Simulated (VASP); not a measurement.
# Si (Fd-3m) in VASP: notebook

Runs on Si. Level: r2SCAN. Tasks: dielectric tensor.

All numbers are computed with VASP 6.6.1; they aren't measurements. Logs are shortened: lines on timing, memory, paths and dates and some standing lists are left out, and cuts for length are marked.

**1. The cell of the first run**

Symmetry: Fd-3m, No. 227, cubic system. The conventional cell has a = 5.226 Å, b = 5.226 Å, c = 5.226 Å, α = 90.00°, β = 90.00°, γ = 90.00°. Si (site symmetry -43m) has 4 Si at 2.26 Å within 3.0 Å.

**2. Dielectric tensor, r2SCAN (strain -4.0%)**

The input, INCAR:

```
SYSTEM = Si
PREC = Accurate
ENCUT = 520
EDIFF = 1E-8
ISMEAR = 0
SIGMA = 0.01
LREAL = .FALSE.
LASPH = .TRUE.
NELM = 60
ALGO = Normal
ISIF = 2
LWAVE = .FALSE.
LCHARG = .FALSE.
METAGGA = R2SCAN
LMIXTAU = .TRUE.
LCALCEPS = .TRUE.
```

The input, KPOINTS:

```
Automatic mesh
0
G
  6 6 6
  0 0 0
```

The input, POSCAR:

```
Si
1.0
    0.0000000000      2.6132341398      2.6132341398
    2.6132341398      0.0000000000      2.6132341398
    2.6132341398      2.6132341398      0.0000000000
Si
2
Direct
    0.0000000000      0.0000000000      0.0000000000
    0.2500000000      0.2500000000      0.2500000000
```

Potentials or basis: VASP PAW PBE potentials, release 64 (Si).

Started as:

```bash
$ cat potpaw_PBE.64/Si/POTCAR > POTCAR
$ mpirun -np 1 vasp_std > vasp.out
```

OUTCAR:

```text
SYSTEM = Si
   PREC = Accurate
   ENCUT = 520
   EDIFF = 1E-8
   ISMEAR = 0
   LREAL = .FALSE.
   LASPH = .TRUE.
   NELM = 60
   ISIF = 2
   METAGGA = R2SCAN

 ion  position               nearest neighbor table
   1  0.000  0.000  0.000-   2 2.26   2 2.26   2 2.26   2 2.26
   2  0.250  0.250  0.250-   1 2.26   1 2.26   1 2.26   1 2.26

  LATTYP: Found a face centered cubic cell.
 ALAT       =     5.2264682796

  Lattice vectors:

 A1 = (   0.0000000000,   2.6132341398,   2.6132341398)
 A2 = (   2.6132341398,   0.0000000000,   2.6132341398)
 A3 = (   2.6132341398,   2.6132341398,   0.0000000000)

Analysis of symmetry for initial positions (statically):
=====================================================================
 Subroutine PRICEL returns:
 Original cell was already a primitive cell.

 Routine SETGRP: Setting up the symmetry group for a
 face centered cubic supercell.

 Subroutine GETGRP returns: Found 48 space group operations
 (whereof 24 operations were pure point group operations)
 out of a pool of 48 trial point group operations.

The static configuration has the point symmetry T_d .
 The point group associated with its full space group is O_h .

Analysis of symmetry for dynamics (positions and initial velocities):
=====================================================================
 Subroutine PRICEL returns:
 Original cell was already a primitive cell.

 Routine SETGRP: Setting up the symmetry group for a
 face centered cubic supercell.

 Subroutine GETGRP returns: Found 48 space group operations
 (whereof 24 operations were pure point group operations)
 out of a pool of 48 trial point group operations.

The dynamic configuration has the point symmetry T_d .
 The point group associated with its full space group is O_h .

 Subroutine INISYM returns: Found 48 space group operations
 (whereof 24 operations are pure point group operations),
 and found     1 'primitive' translations

----------------------------------------------------------------------------------------

                                     Primitive cell

  volume of cell :      35.6915

  direct lattice vectors                    reciprocal lattice vectors
     0.000000000  2.613234140  2.613234140    -0.191333793  0.191333793  0.191333793
     2.613234140  0.000000000  2.613234140     0.191333793 -0.191333793  0.191333793
     2.613234140  2.613234140  0.000000000     0.191333793  0.191333793 -0.191333793

  length of vectors
     3.695671162  3.695671162  3.695671162     0.331399851  0.331399851  0.331399851

  position of ions in fractional coordinates (direct lattice)
     0.000000000  0.000000000  0.000000000
     0.250000000  0.250000000  0.250000000

  ion indices of the primitive-cell ions
   primitive index   ion index
                 1           1
                 2           2

----------------------------------------------------------------------------------------

 KPOINTS: Automatic mesh

Automatic generation of k-mesh.
 Grid dimensions read from file:
 generate k-points for:    6    6    6

 Generating k-lattice:

  Cartesian coordinates                     Fractional coordinates (reciprocal lattice)
    -0.031888966  0.031888966  0.031888966     0.166666667  0.000000000  0.000000000
     0.031888966 -0.031888966  0.031888966     0.000000000  0.166666667  0.000000000
     0.031888966  0.031888966 -0.031888966     0.000000000  0.000000000  0.166666667

  Length of vectors
     0.055233308  0.055233308  0.055233308

  Shift w.r.t. Gamma in fractional coordinates (k-lattice)
     0.000000000  0.000000000  0.000000000

 Subroutine IBZKPT returns following result:
 ===========================================

 Found     16 irreducible k-points:

 Following reciprocal coordinates:
            Coordinates               Weight
  0.000000  0.000000  0.000000      1.000000
  0.166667  0.000000  0.000000      8.000000
  0.333333  0.000000  0.000000      8.000000
  0.500000  0.000000  0.000000      4.000000
  0.166667  0.166667  0.000000      6.000000
  0.333333  0.166667  0.000000     24.000000
[... 8 lines left out ...]
 -0.333333  0.333333  0.166667     24.000000
 -0.333333  0.500000  0.166667     12.000000
   k-points           NKPTS =     16   k-points in BZ     NKDIM =     16   number of bands    NBANDS=      8
   number of dos      NEDOS =    301   number of ions     NIONS =      2
   total plane-waves  NPLWV =  21952
   dimension x,y,z NGX =    28 NGY =   28 NGZ =   28
   dimension x,y,z NGXF=    56 NGYF=   56 NGZF=   56
   ions per type =               2
   NGX,Y,Z   is equivalent  to a cutoff of  12.60, 12.60, 12.60 a.u.
   NGXF,Y,Z  is equivalent  to a cutoff of  25.19, 25.19, 25.19 a.u.
 SYSTEM =  Si
   PREC   = accura    normal or accurate (medium, high low for compatibility)
   ISTART =      0    job   : 0-new  1-cont  2-samecut
   ICHARG =      2    charge: 1-file 2-atom 10-const
   ISPIN  =      1    spin polarized calculation?
   LNONCOLLINEAR =      F non collinear calculations
   LSORBIT =      F    spin-orbit coupling
   LASPH  =      T    aspherical Exc in radial PAW
   ENCUT  =  520.0 eV  38.22 Ry    6.18 a.u.   6.87  6.87  6.87*2*pi/ulx,y,z
   NELM   =     60;   NELMIN=  2; NELMDL= -5     # of ELM steps
   EDIFF  = 0.1E-07   stopping-criterion for ELM
   LREAL  =      F    real-space projection
   EDIFFG = 0.1E-06   stopping-criterion for IOM
   NSW    =      0    number of steps for IOM
   IBRION =     -1    ionic relax: 0-MD 1-quasi-New 2-CG
   NFREE  =      0    steps in history (QN), initial steepest desc. (CG)
   ISIF   =      2    stress and relaxation
   ISYM   =      2    0-nonsym 1-usesym 2-fastsym
   POTIM  = 0.5000    time-step for ionic-motion
   TEBEG  =    0.0;   TEEND  =   0.0 temperature during run
   PSTRESS=    0.0 pullay stress
   NELECT =       8.0000    total number of electrons
   NUPDOWN=      -1.0000    fix difference up-down
   EMIN   =  10.00;   EMAX   =-10.00  energy-range for DOS
   EFERMI =   0.00;   METHOD = LEGACY
   ISMEAR =     0;   SIGMA  =   0.01  broadening in eV -4-tet -1-fermi 0-gaus
   EFERMI_NEDOS =   21; number of points for ismear=-14 and -15
   IALGO  =     38    algorithm
   IMIX   =      4    mixing-type and parameters
     AMIX     =   0.40;   BMIX     =  1.00
     AMIX_MAG =   1.60;   BMIX_MAG =  1.00
  volume/ion in A,a.u.               =      17.85       120.43
  Fermi-wavevector in a.u.,A,eV,Ry     =   0.994451  1.879239 13.455234  0.988932
  Thomas-Fermi vector in A             =   2.126403
   LORBIT       =      0    0 simple, 1 ext, 2 COOP (PROOUT), +10 PAW based schemes
   METAGGA = R2SCAN    functional components
   LHFCALC =     F    Hartree Fock is set to
   AEXX    =    0.0000 exact exchange contribution
   IVDW    =     0    specifies the selected vdW correction
   LEPSILON=     F    determine dielectric tensor
   LRPA    =     F    only Hartree local field effects (RPA)
   LRPA       =     F
 non-spin polarized calculation
 Gauss-broadening in eV      SIGMA  =   0.01
  energy-cutoff  :      520.00
  volume of cell :       35.69
 maximum number of plane-waves:       982
   NGX = 13   NGY = 13   NGZ = 13

 Total electronic dipole moment: p[elc]=(    -0.00000    -0.00000    -0.00000 ) |e| Angst

 number of electron       7.9999999 magnetization

 Free energy of the ion-electron system (eV)
  ---------------------------------------------------
  ext. energy  EPLUGINS =         0.00000000
  ---------------------------------------------------
  free energy    TOTEN  =       -17.33394681 eV

  energy without entropy =      -17.33394681  energy(sigma->0) =      -17.33394681

 E-fermi :   7.0246     XC(G=0): -10.3173

 val. band max:        6.9810426612   @ k =   0.0000   0.0000   0.0000
 cond. band min:   10000.0000000000   @ k =   0.0000   0.0000   0.0000
 fundamental gap:   9993.0189573388
 Fermi energy:         7.0245596757

 k-point     1 :       0.0000    0.0000    0.0000
  band No.  band energies     occupation
      1      -6.4088      2.00000
      2       6.9809      2.00000
      3       6.9810      2.00000
      4       6.9810      2.00000
      5   10000.0000      0.00000
      6   10000.0000      0.00000
      7   10000.0000      0.00000
      8   10000.0000      0.00000
[... 243 lines left out ...]
 k-point    24 :       0.0000    0.3333    0.1667
  band No.  band energies     occupation
      1      -4.8985      2.00000
      2       2.1646      2.00000
      3       4.7471      2.00000
      4       4.9252      2.00000
      5   10000.0000      0.00000
      6   10000.0000      0.00000
      7   10000.0000      0.00000
      8   10000.0000      0.00000

 [... further k-points ...]

------------------------ aborting loop because EDIFF is reached ----------------------------------------

            Ionic dipole moment: p[ion]=(     5.22647     5.22647     5.22647 ) |e| Angst

 Total electronic dipole moment: p[elc]=(     0.00006     0.00006     0.01997 ) |e| Angst

 MACROSCOPIC STATIC DIELECTRIC TENSOR (including local field effects)
 ------------------------------------------------------
          11.125838    -0.000000    -0.000000
          -0.000000    11.125838    -0.000000
           0.000000    -0.000000    11.125838
 ------------------------------------------------------

 PIEZOELECTRIC TENSOR (including local field effects) (e Angst)
          XX          YY          ZZ          XY          YZ          ZX
  --------------------------------------------------------------------------------
  x    -0.00000     0.00000     0.00000    -0.00000    -0.00000     0.00000
  y     0.00000     0.00000     0.00000     0.00000     0.00000     0.00000
  z    -0.00000    -0.00000     0.00000    -0.00000     0.00000     0.00000

 PIEZOELECTRIC TENSOR (including local field effects) (C/m^2)
          XX          YY          ZZ          XY          YZ          ZX
  --------------------------------------------------------------------------------
  x    -0.00000     0.00000     0.00000    -0.00000    -0.00000     0.00000
  y     0.00000     0.00000     0.00000     0.00000     0.00000     0.00000
  z    -0.00000    -0.00000     0.00000    -0.00000     0.00000     0.00000

 BORN EFFECTIVE CHARGES (including local field effects) (in |e|, cummulative output)
 ---------------------------------------------------------------------------------
 ion    1
    1     0.00000     0.00000     0.00000
    2    -0.00000    -0.00000     0.00000
    3     0.00000     0.00000     0.00000
 ion    2
    1    -0.00000     0.00000    -0.00000
    2    -0.00000     0.00000     0.00000
    3    -0.00000     0.00000    -0.00000

  FORCE on cell =-STRESS in cart. coord.  units (eV):
  Direction    XX          YY          ZZ          XY          YZ          ZX
  --------------------------------------------------------------------------------------
  -------------------------------------------------------------------------------------
  Total        3.3749217      3.3749217      3.3749217      0.0000000      0.0000000      0.0000000
  in kB      151.4988426    151.4988426    151.4988426      0.0000000      0.0000000      0.0000000
  external PRESSURE =     151.4988426 kB  Pullay stress =       0.0000000 kB

 VOLUME and BASIS-vectors are now :
 -----------------------------------------------------------------------------
  energy-cutoff  :      520.00
  volume of cell :       35.69
      direct lattice vectors                 reciprocal lattice vectors
     0.000000000  2.613234140  2.613234140    -0.191333793  0.191333793  0.191333793
     2.613234140  0.000000000  2.613234140     0.191333793 -0.191333793  0.191333793
     2.613234140  2.613234140  0.000000000     0.191333793  0.191333793 -0.191333793

 POSITION                                       TOTAL-FORCE (eV/Angst)
 -----------------------------------------------------------------------------------
      0.00000      0.00000      0.00000         0.000000      0.000000     -0.000000
      1.30662      1.30662      1.30662        -0.000000     -0.000000      0.000000
 -----------------------------------------------------------------------------------
    total drift:                                0.000000      0.000000      0.000000

  FREE ENERGIE OF THE ION-ELECTRON SYSTEM (eV)
  ---------------------------------------------------
  free  energy   TOTEN  =       -17.3339468068 eV

  energy  without entropy=      -17.3339468068  energy(sigma->0) =      -17.33394681
```

It took 12 min on 1 thread of Intel Xeon 6975P-C, shared host; peak memory 0.23 GiB.

What came out:

```yaml
Band_gap_on_the_k_mesh: 0.67 eV, indirect (least direct gap 2.80 eV)
Electronic_dielectric_tensor_diagonal: 11.13
Born_charges_mean_of_the_diagonal: Si +0.00 e
```

Electronic dielectric tensor:
```
11.13  0.00  0.00
 0.00 11.13  0.00
 0.00  0.00 11.13
```

Born effective charge tensors (e):
atom 1, Si
```
0.00 0.00 0.00
0.00 0.00 0.00
0.00 0.00 0.00
```
atom 2, Si
```
0.00 0.00 0.00
0.00 0.00 0.00
0.00 0.00 0.00
```

Dipole moments of the cell (e·Å, modulo the quantum; the electronic one includes what the last applied field induces): ionic 5.226, 5.226, 5.226; electronic 0.000, 0.000, 0.020

Caveat: the cell differs from its parent crystal (strain -4.0%); the gap is small at this level, so the dielectric constant is sensitive to it; the PAW data sets were made with another functional, which shifts forces and pressure a little.

[end of part 1 of 2]

Where the log of VASP gives a gap of about 10000 eV, its empty bands hold a placeholder energy. The results here don't use that gap.

A field or a displacement lowers the symmetry, so a later listing in VASP's log can have more k points than the NKPTS at its start.

Follow-up:

The output of one of the VASP runs behind these results (Si, r2SCAN, 6×6×6 mesh) holds a warning:

```
One or more components of EFIELD_PEAD are too large for comfort. In
all probability, you are too near to the onset of Zener tunneling.
Possible SOLUTIONS:
) Choose a smaller electric field.
) Use a less dense grid of k-points.
```

The finite field is too strong for this gap and k mesh. Near the onset of Zener tunnelling the polarised state is no longer stable, and the response needn't be linear. A weaker field also needs a tight EDIFF, as the signal shrinks with it.

The run was repeated with this line in the INCAR, and nothing else changed:

```
EFIELD_PEAD = 0.002 0.002 0.002
```

The warning no longer appears.

|  | first run | second run |
| --- | --- | --- |
| electronic dielectric constant, mean of the diagonal | 11.13 | 11.20 |

Here the values hardly move, which could only be known by checking.

Both runs used VASP 6.6.1, the later one in a build with local bug fixes. The second took 277 s on one core of an Intel Xeon 6975P-C, on a shared host.
